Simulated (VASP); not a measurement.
# B5W (P4/mmm) in VASP: notebook, part 2 of 2

VASP 6.6.1.

## Step 4: Relaxation of cell and atoms, PBE

This run uses another cell than the first one, of 8.72 Å³/atom, 1.002 times its volume.

Contents of INCAR:

```
SYSTEM = B5W
PREC     = Accurate       ! precision mode
ENCUT    = 600            ! plane-wave cutoff, eV
EDIFF    = 1E-6           ! SCF threshold, eV
ISMEAR   = 0              ! smearing method
SIGMA    = 0.1            ! smearing width, eV
LREAL    = .FALSE.        ! projectors in reciprocal space
LASPH    = .TRUE.         ! aspherical terms in the spheres
NELM     = 80             ! most SCF steps
ALGO     = Normal         ! electronic algorithm
ISIF     = 3              ! what is computed and relaxed
LWAVE    = .FALSE.        ! write WAVECAR
LCHARG   = .FALSE.        ! write CHGCAR
GGA      = PE             ! functional
IBRION   = 2              ! ionic algorithm
NSW      = 100            ! ionic steps
EDIFFG   = -0.01          ! ionic threshold
```

Contents of KPOINTS:

```
Automatic mesh
0
G
  12 12 6
  0 0 0
```

Contents of POSCAR:

```
B5W
1.0
    2.9513655910      0.0000000000      0.0000000000
    0.0000000000      2.9513655910      0.0000000000
    0.0000000000      0.0000000000      6.0075106587
B W
5 1
Direct
    0.5000000000      0.5000000000      0.7042866246
    0.5000000000      0.5000000000      0.2957133754
    0.5000000000      0.0000000000      0.5000000000
    0.0000000000      0.5000000000      0.5000000000
    0.5000000000      0.5000000000      0.0000000000
    0.0000000000      0.0000000000      0.0000000000
```

Potentials or basis: VASP PAW PBE potentials, release 64 (B, W_sv).

Started as:

```bash
$ cat potpaw_PBE.64/B/POTCAR potpaw_PBE.64/W_sv/POTCAR > POTCAR
$ mpirun -np 1 vasp_std > vasp.out
```

OUTCAR:

```text
SYSTEM = B5W
   PREC = Accurate
   ENCUT = 600
   EDIFF = 1E-6
   ISMEAR = 0
   LREAL = .FALSE.
   LASPH = .TRUE.
   NELM = 80
   ISIF = 3
   GGA = PE
   IBRION = 2
   NSW = 100
   EDIFFG = -0.01

 ion  position               nearest neighbor table
   1  0.500  0.500  0.704-   5 1.78   4 1.92   3 1.92   3 1.92   4 1.92   6 2.74   6 2.74   6 2.74
                             6 2.74
   2  0.500  0.500  0.296-   5 1.78   4 1.92   3 1.92   3 1.92   4 1.92   6 2.74   6 2.74   6 2.74
                             6 2.74
   3  0.500  0.000  0.500-   1 1.92   2 1.92   1 1.92   2 1.92   4 2.09   4 2.09   4 2.09   4 2.09

   4  0.000  0.500  0.500-   1 1.92   2 1.92   1 1.92   2 1.92   3 2.09   3 2.09   3 2.09   3 2.09

   5  0.500  0.500  0.000-   1 1.78   2 1.78   6 2.09   6 2.09   6 2.09   6 2.09
   6  0.000  0.000  0.000-   5 2.09   5 2.09   5 2.09   5 2.09   2 2.74   2 2.74   1 2.74   2 2.74
                             1 2.74   1 2.74   2 2.74   1 2.74

  LATTYP: Found a simple tetragonal cell.
 ALAT       =     2.9513655910
 C/A-ratio  =     2.0355020324

  Lattice vectors:

 A1 = (   2.9513655910,   0.0000000000,   0.0000000000)
 A2 = (   0.0000000000,   2.9513655910,   0.0000000000)
[... 187 lines left out ...]

------------------------ aborting loop because EDIFF is reached ----------------------------------------

  FORCE on cell =-STRESS in cart. coord.  units (eV):
  Direction    XX          YY          ZZ          XY          YZ          ZX
  --------------------------------------------------------------------------------------
  -------------------------------------------------------------------------------------
  Total        0.3755057      0.3755057     -0.6684667      0.0000000     -0.0000000      0.0000000
  in kB       11.4970531     11.4970531    -20.4667940      0.0000000     -0.0000000      0.0000000
  external PRESSURE =       0.8424374 kB  Pullay stress =       0.0000000 kB
[... 227 lines left out ...]
--------------------------------------- Ionic step        7  -------------------------------------------

 number of electron      29.0000003 magnetization

 Free energy of the ion-electron system (eV)
  ---------------------------------------------------
  ext. energy  EPLUGINS =         0.00000000
  ---------------------------------------------------
  free energy    TOTEN  =       -41.28109144 eV

  energy without entropy =      -41.27426510  energy(sigma->0) =      -41.27767827

 E-fermi :   8.4091     XC(G=0): -12.3696

 val. band max:        8.4067237059   @ k =   0.1667   0.0000   0.1667
 cond. band min:       8.4418554318   @ k =   0.5000   0.4167   0.5000
 fundamental gap:      0.0351317259
 Fermi energy:         8.4090678044

 k-point     1 :       0.0000    0.0000    0.0000
  band No.  band energies     occupation
      1     -65.9925      2.00000
      2     -30.2487      2.00000
      3     -30.1557      2.00000
      4     -30.1557      2.00000
      5      -6.7085      2.00000
      6      -3.5988      2.00000
[... 481 lines left out ...]
      5      -3.4523      2.00000
      6      -1.4593      2.00000
[... 10 lines left out ...]
     17       8.9015      0.00000
     18      10.9844      0.00000

 [... further k-points ...]
[... 5 lines left out ...]
  --------------------------------------------------------------------------------------
  -------------------------------------------------------------------------------------
  Total        0.0006343      0.0006343      0.0014239      0.0000000      0.0000000     -0.0000000
  in kB        0.0194505      0.0194505      0.0436604      0.0000000      0.0000000     -0.0000000
  external PRESSURE =       0.0275204 kB  Pullay stress =       0.0000000 kB
[... 21 lines left out ...]
  FREE ENERGIE OF THE ION-ELECTRON SYSTEM (eV)
  ---------------------------------------------------
  free  energy   TOTEN  =       -41.2810914431 eV

  energy  without entropy=      -41.2742651018  energy(sigma->0) =      -41.27767827

 reached required accuracy - stopping structural energy minimisation
```

CONTCAR:

```text
B5W
   1.00000000000000
     2.9576454087168855   -0.0000000000000000    0.0000000000000000
    -0.0000000000000000    2.9576454087168855   -0.0000000000000000
     0.0000000000000000   -0.0000000000000000    5.9730310758394207
  B               W
     5     1
Direct
     0.5000000000000000    0.5000000000000000    0.7046164728060508
     0.5000000000000000    0.5000000000000000    0.2953835271939491
     0.5000000000000000    0.0000000000000000    0.5000000000000000
     0.0000000000000000    0.5000000000000000    0.5000000000000000
     0.5000000000000000    0.5000000000000000    1.0000000000000000
     0.0000000000000000    0.0000000000000000    1.0000000000000000

  0.00000000E+00  0.00000000E+00  0.00000000E+00
  0.00000000E+00  0.00000000E+00  0.00000000E+00
  0.00000000E+00  0.00000000E+00  0.00000000E+00
  0.00000000E+00  0.00000000E+00  0.00000000E+00
  0.00000000E+00  0.00000000E+00  0.00000000E+00
  0.00000000E+00  0.00000000E+00  0.00000000E+00
```

Wall time 2.9 min (1 thread of Intel Xeon 6975P-C (Granite Rapids), shared host); peak memory 0.26 GiB.

Results:

- Free energy: -41.2811 eV
- Relaxed volume: 8.71 Å³/atom
- Relaxed cell: a = 2.958 Å, b = 2.958 Å, c = 5.973 Å, α = 90.00°, β = 90.00°, γ = 90.00°
- Space group after relaxing (to 0.05 Å): P4/mmm (No. 123)
- Energy gained by relaxing: 0.5 meV/atom
- Ionic steps: 7
- Pressure after relaxing: 0.0 GPa
- Largest force after relaxing: 0.004 eV/Å

Forces in eV/Å, atoms in the order of the input:
```
B    0.000  0.000  0.004
B    0.000  0.000 -0.004
B    0.000  0.000  0.000
B    0.000  0.000  0.000
B    0.000  0.000  0.000
W    0.000  0.000  0.000
```

The path:
| step | energy change (eV) | largest force (eV/Å) | pressure (GPa) | volume (Å³) |
| --- | --- | --- | --- | --- |
| 1 | 0.0000 | 0.0202 | 0.08 | 52.33 |
| 2 | -0.0025 | 0.0155 | -0.54 | 52.36 |
| 3 | -0.0026 | 0.0167 | -0.46 | 52.36 |
| 4 | -0.0027 | 0.0119 | 0.30 | 52.18 |
| 5 | -0.0028 | 0.0135 | 0.03 | 52.25 |
| 6 | -0.0028 | 0.0136 | 0.01 | 52.25 |
| 7 | -0.0028 | 0.0040 | 0.00 | 52.25 |

Final structure:
```yaml
crystal:
  lattice:
    - [2.95765, 0.00000, 0.00000]
    - [0.00000, 2.95765, 0.00000]
    - [0.00000, 0.00000, 5.97303]
  atoms:
    - { symbol: B, position: [0.50000, 0.50000, 0.70462] }
    - { symbol: B, position: [0.50000, 0.50000, 0.29538] }
    - { symbol: B, position: [0.50000, 0.00000, 0.50000] }
    - { symbol: B, position: [0.00000, 0.50000, 0.50000] }
    - { symbol: B, position: [0.50000, 0.50000, 0.00000] }
    - { symbol: W, position: [0.00000, 0.00000, 0.00000] }
```

Caveat: the bands computed are all filled at some k points, so no gap is given; spin-orbit coupling is left out, which moves the levels of the heavy elements.

## Step 5: Overview

```csv
task,cell,k mesh,cutoff (eV),pressure (GPa),relaxed volume (Å³/atom),largest force (eV/Å)
single point,"a = 2.956, b = 2.956, c = 5.973 Å, 6 atoms",12 × 12 × 6,520,0.2,-,0.01
relaxation of cell and atoms,"relaxed from a = 2.957, b = 2.957, c = 6.021 Å, 6 atoms",6 × 6 × 4,600,-0.4,8.74,0.03
relaxation of cell and atoms,"relaxed from a = 2.951, b = 2.951, c = 6.008 Å, 6 atoms",12 × 12 × 6,600,0.0,8.71,-
```

Alike in all rows: level PBE; potentials or basis VASP PAW PBE potentials, release 64 (B, W_sv); no spin polarisation; smearing gaussian 0.1 eV.

Caveats: spin-orbit coupling is left out, which moves the levels of the heavy elements; the bands computed are all filled at some k points, so no gap is given (some runs).

Absolute energies hang on the potentials; compare differences alone.

Checking the settings:

There is a warning in the output of one of the VASP runs behind these results (B5W, PBE, 6×6×4 mesh; its input isn't in this part, but step 5 uses its results):

```
Your highest band is occupied at some k-points! Unless you are
performing a calculation for an insulator or semiconductor, without
unoccupied bands, you have included TOO FEW BANDS!! Please increase
the parameter NBANDS in file INCAR to ensure that the highest band
is unoccupied at all k-points. It is always recommended to include
a few unoccupied bands to accelerate the convergence of
molecular-dynamics runs (even for insulators or semiconductors),
since the presence of unoccupied bands improves wavefunction
prediction and helps to suppress 'band-crossings'.
```

With 18 bands the highest one wasn't always empty. A run without an empty band can't tell whether further states should be occupied, and if they should, its results are off.

The run was repeated with this line in the INCAR, all else as before:

```
NBANDS = 26
```

The warning no longer appears.

|  | first run | second run |
| --- | --- | --- |
| relaxed volume per atom (Å³) | 8.74 | 8.74 |

Here the values hardly move, which could only be known by checking.

Both runs used VASP 6.6.1, the later one in a build with local bug fixes. The second took 47 s on one core of an Intel Xeon 6975P-C, on a shared host.
